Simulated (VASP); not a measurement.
# Quasiparticle energies of CuI (Marshite) in VASP, part 4 of 6

Wanted: how far GW moves the Kohn-Sham levels of CuI (Marshite). The cell is of the zinc-blende type, one of the forms listed for this formula. The start is a cell from a database of measured crystal structures.

VASP 6.6.1, plane waves and PAW; the level of theory is named at each step.

So far, quasiparticle gap on the mesh (eV): step 4 (evGW0) 2.45.

The database entry behind the starting cell differs from later determinations by our own check (about 0.15 % long (mineral sample)), so it need not match the best structure at ambient conditions.

**5. evGW**

This step: evGW on LDA; plane waves and PAW (I_GW, Cu_GW) (VASP 6.6.1).

The levels are updated in both G and W; wider gaps weaken the screening and open the gap further.

File INCAR:

```
SYSTEM = CuI
PREC = Accurate
ENCUT = 440
ISMEAR = 0
SIGMA = 0.01
LREAL = .FALSE.
GGA = CA
NBANDS = 308
LASPH = .TRUE.
ALGO = EVGW
NELMGW = 4
ENCUTGW = 180
NOMEGA = 48
PRECFOCK = Fast
NBANDSGW = 20
LWAVE = .FALSE.
LCHARG = .FALSE.
```

File POSCAR:

```
CuI
1.0
    0.0000000000      3.0315000000      3.0315000000
    3.0315000000      0.0000000000      3.0315000000
    3.0315000000      3.0315000000      0.0000000000
I Cu
1 1
Direct
    0.0000000000      0.0000000000      0.0000000000
    0.7500000000      0.7500000000      0.7500000000
```

File KPOINTS:

```
Automatic mesh
0
Gamma
6 6 6
0 0 0
```

The projector-augmented-wave data sets are I_GW and Cu_GW (LDA family, release 64).

Launch:

```
$ mpirun -np 4 vasp_std
```

The log of the run:

```text
[banner, memory and clock lines left out]
running    4 mpi-ranks, on    1 nodes
 distrk:  each k-point on    4 cores,    1 groups
 distr:  one band on    1 cores,    4 groups

 POSCAR found type information on POSCAR I Cu
 POSCAR found :  2 types and       2 ions
 [... a notice as in an earlier step ...]

 LDA part: xc-table for (Slater(with rela. corr.)+CA(PZ))
 , standard interpolation
 found WAVECAR, reading the header
 POSCAR, INCAR and KPOINTS ok, starting setup
 FFT: planning ... GRIDC
 FFT: planning ... GRID_SOFT
 FFT: planning ... GRID
 reading WAVECAR
 the WAVECAR file was read successfully
 initial charge from wavefunction
 available memory per node:    268.34 GB, setting MAXMEM to    274783

 The Fermi energy was updated, please check that it is located mid-gap
 values below the HOMO (VB) or above the LUMO (CB) will cause erroneous energies
 E-fermi :   4.1711

 calculate exact exchange contribution
 the WAVEDER file was read successfully
energies w=
    0.000    0.000    0.435    0.000    0.869    0.000    1.299    0.000
    1.724    0.000    2.142    0.000    2.554    0.000    2.958    0.000
    3.355    0.000    3.744    0.000    4.126    0.000    4.503    0.000
    4.873    0.000    5.240    0.000    5.603    0.000    5.965    0.000
    6.326    0.000    6.688    0.000    7.053    0.000    7.423    0.000
    7.799    0.000    8.184    0.000    8.579    0.000    8.989    0.000
    9.415    0.000    9.861    0.000   10.332    0.000   10.831    0.000
   11.365    0.000   11.941    0.000   12.566    0.000   13.251    0.000
   14.009    0.000   14.856    0.000   15.813    0.000   16.908    0.000
   18.177    0.000   19.670    0.000   21.459    0.000   23.645    0.000
   26.381    0.000   29.908    0.000   34.626    0.000   41.254    0.000
   51.230    0.000   67.889    0.000  101.187    0.000  200.188    0.000
 responsefunction array rank=     312
 LDA part: xc-table for (Slater(with rela. corr.)+CA(PZ))
 , standard interpolation

 min. memory requirement per mpi rank    697.7 MB, per node   2790.9 MB

 allocating  12 responsefunctions rank=   312
 shmem allocating  48 responsefunctions rank=   312
 response function shared by NCSHMEM nodes    1
 Doing           12  frequencies on each core in blocks of           48
NQ=   1    0.0000    0.0000    0.0000,
|.........|.........|.........|.........|.........|.........|.........|.........
 performed       1359000 updates of chi_q(r,r)
[... 30 lines left out ...]
|.........|.........|.........|.........|.........|.........|.........|.........
 performed      22481000 updates of chi_q(r,r)
 total number of BLAS operations      16773.01 Gflops
NQ=  10    0.3333    0.3333    0.0000,
|.........|.........|.........|.........|.........|.........|.........|.........
 performed      24678000 updates of chi_q(r,r)
 total number of BLAS operations      18462.36 Gflops
NQ=  11    0.5000    0.3333    0.0000,
|.........|.........|.........|.........|.........|.........|.........|.........
 performed      27934000 updates of chi_q(r,r)
 total number of BLAS operations      20854.47 Gflops
NQ=  12   -0.3333    0.3333    0.0000,
|.........|.........|.........|.........|.........|.........|.........|.........
 performed      30796000 updates of chi_q(r,r)
 total number of BLAS operations      23041.12 Gflops
NQ=  13    0.5000    0.5000    0.0000,
|.........|.........|.........|.........|.........|.........|.........|.........
 performed      32525000 updates of chi_q(r,r)
 total number of BLAS operations      24302.82 Gflops
NQ=  14    0.5000    0.3333    0.1667,
|.........|.........|.........|.........|.........|.........|.........|.........
 performed      36151000 updates of chi_q(r,r)
 total number of BLAS operations      27001.67 Gflops
NQ=  15   -0.3333    0.3333    0.1667,
|.........|.........|.........|.........|.........|.........|.........|.........
 performed      39580000 updates of chi_q(r,r)
 total number of BLAS operations      29537.12 Gflops
NQ=  16   -0.3333    0.5000    0.1667,
|.........|.........|.........|.........|.........|.........|.........|.........
 performed      42454000 updates of chi_q(r,r)
 total number of BLAS operations      31662.68 Gflops
 resolving degeneracies of screened two electron integrals

 calculate QP shifts <psi_nk| G(iteration)W_0 |psi_nk>: iteration 1
 allocating  12 responsefunctions rank=   312
 shmem allocating  48 responsefunctions rank=   312
 response function shared by NCSHMEM nodes    1
 Doing           12  frequencies on each core in blocks of           48
NQ=   1    0.0000    0.0000    0.0000,
|.........|.........|.........|.........|.........|.........|.........|.........
 performed       1359000 updates of chi_q(r,r)
 total number of BLAS operations       1025.15 Gflops
NQ=   2    0.1667    0.0000    0.0000,
|.........|.........|.........|.........|.........|.........|.........|.........
 performed       3556000 updates of chi_q(r,r)
 total number of BLAS operations       2714.51 Gflops
NQ=   3    0.3333    0.0000    0.0000,
[...]
total number of BLAS operations      29537.12 Gflops
NQ=  16   -0.3333    0.5000    0.1667,
|.........|.........|.........|.........|.........|.........|.........|.........
 performed      42454000 updates of chi_q(r,r)
 total number of BLAS operations      31662.68 Gflops
 resolving degeneracies of screened two electron integrals

 calculate QP shifts <psi_nk| G(iteration)W_0 |psi_nk>: iteration 2
 allocating  12 responsefunctions rank=   312
 shmem allocating  48 responsefunctions rank=   312
 response function shared by NCSHMEM nodes    1
 Doing           12  frequencies on each core in blocks of           48
NQ=   1    0.0000    0.0000    0.0000,
|.........|.........|.........|.........|.........|.........|.........|.........
 performed       1359000 updates of chi_q(r,r)
[... 3 lines left out ...]
 performed       3556000 updates of chi_q(r,r)
 total number of BLAS operations       2714.51 Gflops
NQ=   3    0.3333    0.0000    0.0000,
|.........|.........|.........|.........|.........|.........|.........|.........
 performed       5753000 updates of chi_q(r,r)
 total number of BLAS operations       4317.79 Gflops
NQ=   4    0.5000    0.0000    0.0000,
|.........|.........|.........|.........|.........|.........|.........|.........
 performed       7654000 updates of chi_q(r,r)
 total number of BLAS operations       5705.34 Gflops
NQ=   5    0.1667    0.1667    0.0000,
|.........|.........|.........|.........|.........|.........|.........|.........
 performed       9851000 updates of chi_q(r,r)
 total number of BLAS operations       7319.27 Gflops
NQ=   6    0.3333    0.1667    0.0000,
|.........|.........|.........|.........|.........|.........|.........|.........
 performed      13107000 updates of chi_q(r,r)
 total number of BLAS operations       9743.06 Gflops
NQ=   7    0.5000    0.1667    0.0000,
|.........|.........|.........|.........|.........|.........|.........|.........
 performed      16363000 updates of chi_q(r,r)
 total number of BLAS operations      12198.75 Gflops
NQ=   8   -0.3333    0.1667    0.0000,
|.........|.........|.........|.........|.........|.........|.........|.........
 performed      19619000 updates of chi_q(r,r)
 total number of BLAS operations      14670.46 Gflops
NQ=   9   -0.1667    0.1667    0.0000,
|.........|.........|.........|.........|.........|.........|.........|.........
 performed      22481000 updates of chi_q(r,r)
 total number of BLAS operations      16773.01 Gflops
NQ=  10    0.3333    0.3333    0.0000,
|.........|.........|.........|.........|.........|.........|.........|.........
 performed      24678000 updates of chi_q(r,r)
 total number of BLAS operations      18462.36 Gflops
NQ=  11    0.5000    0.3333    0.0000,
|.........|.........|.........|.........|.........|.........|.........|.........
 performed      27934000 updates of chi_q(r,r)
 total number of BLAS operations      20854.47 Gflops
NQ=  12   -0.3333    0.3333    0.0000,
|.........|.........|.........|.........|.........|.........|.........|.........
 performed      30796000 updates of chi_q(r,r)
 total number of BLAS operations      23041.12 Gflops
NQ=  13    0.5000    0.5000    0.0000,
|.........|.........|.........|.........|.........|.........|.........|.........
 performed      32525000 updates of chi_q(r,r)
 total number of BLAS operations      24302.82 Gflops
NQ=  14    0.5000    0.3333    0.1667,
|.........|.........|.........|.........|.........|.........|.........|.........
 performed      36151000 updates of chi_q(r,r)
 total number of BLAS operations      27001.67 Gflops
NQ=  15   -0.3333    0.3333    0.1667,
|.........|.........|.........|.........|.........|.........|.........|.........
 performed      39580000 updates of chi_q(r,r)
 total number of BLAS operations      29537.12 Gflops
NQ=  16   -0.3333    0.5000    0.1667,
|.........|.........|.........|.........|.........|.........|.........|.........
 performed      42454000 updates of chi_q(r,r)
 total number of BLAS operations      31662.68 Gflops
 resolving degeneracies of screened two electron integrals

 calculate QP shifts <psi_nk| G(iteration)W_0 |psi_nk>: iteration 3
 allocating  12 responsefunctions rank=   312
 shmem allocating  48 responsefunctions rank=   312
 response function shared by NCSHMEM nodes    1
 Doing           12  frequencies on each core in blocks of           48
NQ=   1    0.0000    0.0000    0.0000,
|.........|.........|.........|.........|.........|.........|.........|.........
 performed       1359000 updates of chi_q(r,r)
 total number of BLAS operations       1025.15 Gflops
NQ=   2    0.1667    0.0000    0.0000,
|.........|.........|.........|.........|.........|.........|.........|.........
 performed       3556000 updates of chi_q(r,r)
 total number of BLAS operations       2714.51 Gflops
NQ=   3    0.3333    0.0000    0.0000,
|.........|.........|.........|.........|.........|.........|.........|.........
 performed       5753000 updates of chi_q(r,r)
 total number of BLAS operations       4317.79 Gflops
NQ=   4    0.5000    0.0000    0.0000,
|.........|.........|.........|.........|.........|.........|.........|.........
 performed       7654000 updates of chi_q(r,r)
 total number of BLAS operations       5705.34 Gflops
NQ=   5    0.1667    0.1667    0.0000,
|.........|.........|.........|.........|.........|.........|.........|.........
 performed       9851000 updates of chi_q(r,r)
 total number of BLAS operations       7319.27 Gflops
NQ=   6    0.3333    0.1667    0.0000,
|.........|.........|.........|.........|.........|.........|.........|.........
 performed      13107000 updates of chi_q(r,r)
 total number of BLAS operations       9743.06 Gflops
NQ=   7    0.5000    0.1667    0.0000,
|.........|.........|.........|.........|.........|.........|.........|.........
 performed      16363000 updates of chi_q(r,r)
 total number of BLAS operations      12198.75 Gflops
NQ=   8   -0.3333    0.1667    0.0000,
|.........|.........|.........|.........|.........|.........|.........|.........
 performed      19619000 updates of chi_q(r,r)
 total number of BLAS operations      14670.46 Gflops
NQ=   9   -0.1667    0.1667    0.0000,
|.........|.........|.........|.........|.........|.........|.........|.........
 performed      22481000 updates of chi_q(r,r)
 total number of BLAS operations      16773.01 Gflops
NQ=  10    0.3333    0.3333    0.0000,
|.........|.........|.........|.........|.........|.........|.........|.........
 performed      24678000 updates of chi_q(r,r)
 total number of BLAS operations      18462.36 Gflops
NQ=  11    0.5000    0.3333    0.0000,
|.........|.........|.........|.........|.........|.........|.........|.........
 performed      27934000 updates of chi_q(r,r)
 total number of BLAS operations      20854.47 Gflops
NQ=  12   -0.3333    0.3333    0.0000,
|.........|.........|.........|.........|.........|.........|.........|.........
 performed      30796000 updates of chi_q(r,r)
 total number of BLAS operations      23041.12 Gflops
NQ=  13    0.5000    0.5000    0.0000,
|.........|.........|.........|.........|.........|.........|.........|.........
 performed      32525000 updates of chi_q(r,r)
 total number of BLAS operations      24302.82 Gflops
NQ=  14    0.5000    0.3333    0.1667,
|.........|.........|.........|.........|.........|.........|.........|.........
 performed      36151000 updates of chi_q(r,r)
 total number of BLAS operations      27001.67 Gflops
NQ=  15   -0.3333    0.3333    0.1667,
|.........|.........|.........|.........|.........|.........|.........|.........
 performed      39580000 updates of chi_q(r,r)
 total number of BLAS operations      29537.12 Gflops
NQ=  16   -0.3333    0.5000    0.1667,
|.........|.........|.........|.........|.........|.........|.........|.........
 performed      42454000 updates of chi_q(r,r)
 total number of BLAS operations      31662.68 Gflops
 resolving degeneracies of screened two electron integrals

 calculate QP shifts <psi_nk| G(iteration)W_0 |psi_nk>: iteration 4
 entering main loop
```

Elapsed: 32 min, on 4 MPI ranks of Intel Xeon 6975P-C (Granite Rapids), shared host; peak memory 2.9 GiB; 2.2 h of CPU time.

OUTCAR, selected parts (step 5):

```text
   NELECT =      18.0000    total number of electrons

 E-fermi :   4.1711

 QP shifts <psi_nk| G(iteration)W_0 |psi_nk>: iteration 2
 k-point   1 :       0.0000    0.0000    0.0000
  band No. old QP-enery  QP-energies   sigma(KS)   T+V_ion+V_H  V^pw_x(r,r')   Z            occupation Imag(sigma)
    ...
      6       1.1567       0.7518     -20.3206      20.8694     -28.3413       0.6662       2.0000      -0.0318
      7       3.0437       2.7803     -18.0418      20.7274     -22.6391       0.7357       2.0000      -0.0772
      8       3.0437       2.7803     -18.0418      20.7274     -22.6391       0.7357       2.0000      -0.0772
      9       3.0437       2.7803     -18.0418      20.7274     -22.6391       0.7357       2.0000      -0.0772
     10       5.2124       5.3386      -9.0775      14.4466      -5.2018       0.8056       0.0000      -0.1770
     11       8.9763       9.1393      -9.0204      18.2028      -4.8204       0.7906       0.0000      -0.1293
     12       8.9763       9.1393      -9.0204      18.2028      -4.8204       0.7906       0.0000      -0.1293
     13       8.9763       9.1393      -9.0204      18.2028      -4.8204       0.7906       0.0000      -0.1293
    ...

 k-point   2 :       0.1667    0.0000    0.0000
  band No. old QP-enery  QP-energies   sigma(KS)   T+V_ion+V_H  V^pw_x(r,r')   Z            occupation Imag(sigma)
    ...
      6       1.1495       0.7439     -20.2834      20.8239     -28.2944       0.6661       2.0000      -0.0312
      7       2.1943       1.8785     -18.6371      20.3857     -24.4834       0.7086       2.0000      -0.0625
      8       2.8391       2.5656     -18.0189      20.4842     -22.7924       0.7317       2.0000      -0.0731
      9       2.8391       2.5656     -18.0189      20.4842     -22.7924       0.7317       2.0000      -0.0731
     10       6.1331       6.2631      -9.5777      15.8728      -5.6982       0.8019       0.0000      -0.1737
     11       8.9084       9.0709      -9.1138      18.2277      -4.9841       0.7906       0.0000      -0.1481
     12       9.3336       9.5048      -9.1525      18.7038      -4.8805       0.7867       0.0000      -0.1349
     13       9.3336       9.5048      -9.1525      18.7038      -4.8805       0.7867       0.0000      -0.1349
    ...

 QP shifts <psi_nk| G(iteration)W_0 |psi_nk>: iteration 3
 k-point   1 :       0.0000    0.0000    0.0000
  band No. old QP-enery  QP-energies   sigma(KS)   T+V_ion+V_H  V^pw_x(r,r')   Z            occupation Imag(sigma)
    ...
      6       0.7518       0.5474     -20.4183      20.8694     -28.3413       0.6796       2.0000      -0.0500
      7       2.7803       2.6611     -18.1066      20.7274     -22.6391       0.7474       2.0000      -0.0889
      8       2.7803       2.6611     -18.1066      20.7274     -22.6391       0.7474       2.0000      -0.0889
      9       2.7803       2.6611     -18.1066      20.7274     -22.6391       0.7474       2.0000      -0.0889
     10       5.3386       5.3793      -9.0582      14.4466      -5.2018       0.8164       0.0000      -0.1751
     11       9.1393       9.2009      -8.9866      18.2028      -4.8204       0.8008       0.0000      -0.1240
     12       9.1393       9.2009      -8.9866      18.2028      -4.8204       0.8008       0.0000      -0.1240
     13       9.1393       9.2009      -8.9866      18.2028      -4.8204       0.8008       0.0000      -0.1240
    ...

 QP shifts <psi_nk| G(iteration)W_0 |psi_nk>: iteration 4
 k-point   1 :       0.0000    0.0000    0.0000
  band No. old QP-enery  QP-energies   sigma(KS)   T+V_ion+V_H  V^pw_x(r,r')   Z            occupation Imag(sigma)
    ...
      6       0.5474       0.4536     -20.4590      20.8694     -28.3413       0.6849       2.0000      -0.0580
      7       2.6611       2.6084     -18.1365      20.7274     -22.6391       0.7517       2.0000      -0.0934
      8       2.6611       2.6084     -18.1365      20.7274     -22.6391       0.7517       2.0000      -0.0934
      9       2.6611       2.6084     -18.1365      20.7274     -22.6391       0.7517       2.0000      -0.0934
     10       5.3793       5.3962      -9.0466      14.4466      -5.2018       0.8179       0.0000      -0.1745
     11       9.2009       9.2264      -8.9702      18.2028      -4.8204       0.8048       0.0000      -0.1218
     12       9.2009       9.2264      -8.9702      18.2028      -4.8204       0.8048       0.0000      -0.1218
     13       9.2009       9.2264      -8.9702      18.2028      -4.8204       0.8048       0.0000      -0.1218
    ...

[... 16 parts as in an earlier step ...]

[... 22 further parts left out ...]
```

Numbers from this step:

```
quasiparticle gap on the mesh                 : 2.788 eV
smallest direct quasiparticle gap on the mesh : 2.788 eV
```

QP gap by iteration, by row:

```
iteration  gap (eV)  direct gap (eV)
        1     2.169            2.169
        2     2.558            2.558
        3     2.718            2.718
        4     2.788            2.788
```

GW takes the gap from 0.964 to 2.788 eV. That is +336 meV against evGW0 on LDA. The last pass still moved it by +70 meV. Spin-orbit coupling is left out. The value holds for 308 bands, ENCUTGW = 180 eV and this mesh, and isn't shown to be converged in them.

**Rerun on a finer frequency grid**

The main run discussed here is shown in another part, not in this one.

One setting of the run of evGW0 on LDA for CuI with 308 bands and a gap of 2.451 eV needs a second look, although the log doesn't warn of it: the frequency grid. The input set NOMEGA = 48 and nothing else about the grid, which reaches 200 eV with a spacing of 0.47 eV near 10 eV. A coarse grid also brings a wide broadening, because the default CSHIFT goes as OMEGAMAX/NOMEGA, and that shifts the quasiparticle levels.

The rerun takes more frequencies, sets the end of the grid's dense part (OMEGAMAX), and fixes CSHIFT so that grid and broadening can be tested one at a time. After a fresh ground state and empty bands, the GW step runs with these changes:

```diff
-NOMEGA = 48
+NOMEGA = 384
+MAXMEM = 1400
+OMEGAMAX = 30
+CSHIFT = 0.2
```

MAXMEM only caps each rank's memory. Started by `mpirun -np 14 vasp_std`, it gives these band edges in OUTCAR:

```text
 k-point   1 :       0.0000    0.0000    0.0000
  band No. old QP-enery  QP-energies   sigma(KS)   T+V_ion+V_H  V^pw_x(r,r')   Z            occupation Imag(sigma)
    ...
      9       2.8802       2.8666     -17.8664      20.7274     -22.6391       0.7083       2.0000       0.0286
     10       5.2723       5.2727      -9.1738      14.4466      -5.2018       0.7835       0.0000      -0.0629
```

One finer run alone wouldn't show convergence, so it is part of a series:

| run | NOMEGA | OMEGAMAX (eV) | CSHIFT (eV) | spacing near 10 eV (eV) | gap (eV) | wall time |
| --- | --- | --- | --- | --- | --- | --- |
| first run | 48 | default | default | 0.47 | 2.451 | 33 min |
| the same again | 48 | default | default | 0.47 | 2.452 | 16 min |
| test | 192 | 30 | 0.4 | 0.30 | 2.448 | 30 min |
| test | 192 | 30 | 0.2 | 0.30 | 2.405 | 23 min |
| rerun | 384 | 30 | 0.2 | 0.15 | 2.406 | 42 min |
| test | 384 | 30 | 0.1 | 0.15 | 2.389 | 39 min |

Doubling the grid from 192 to 384 points moves the gap by 1 meV. Halving the broadening from 0.4 to 0.2 eV moves it by 43 meV, and halving it again by 17 meV. The rerun is thus converged in the frequency integration to about 0.04 eV. The first run was on 4 MPI ranks of Intel Xeon 6975P-C (Granite Rapids), shared host. The new runs used another build of VASP 6.6.1, on 14 MPI ranks of AMD EPYC (Zen 4) in a virtual machine, shared host.

Each of these GW runs was repeated in this way:

| run | first gap (eV) | rerun (eV) | change (eV) | NOMEGA | last doubling (eV) | wall time, on various hosts |
| --- | --- | --- | --- | --- | --- | --- |
| evGW0 on LDA | 2.451 | 2.406 | -0.045 | 48 → 384 | +0.001 | 33 min (4 ranks) → 42 min (14 ranks) |
| evGW on LDA (step 5) | 2.788 | 2.771 | -0.016 | 48 → 384 | +0.009 | 32 min (4 ranks) → 31 min (14 ranks) |

The gaps move by -0.045 to -0.016 eV. The reruns' values replace the first ones, but for the doubts below. Anything else that rests on VASP's first quasiparticle levels still carries the first grid's error. The reruns keep the bands, response cutoff and k mesh of the first, so they say nothing about convergence in those.

- EvGW on LDA (step 5). The last of its 4 passes still moves the gap by 0.07 eV, so it hasn't reached self-consistency.

(Part 4 of 6 ends here.)

[Lines on the potential files, build, host, timing and source positions are cut from VASP's logs without a mark.]

[Logs are printed without paths, hosts, clocks, repeated set-up lines and the standing remarks that a program may print on its own settings, such as how far it seeks lower states.]

[Hosts, paths, dates, database ids (printed as entryN), source tags and the programs' standing remarks are cut or masked in the printed files.]

[Pressures printed for these runs are not shown converged in the cutoff: they can be off by several GPa and have the wrong sign.]
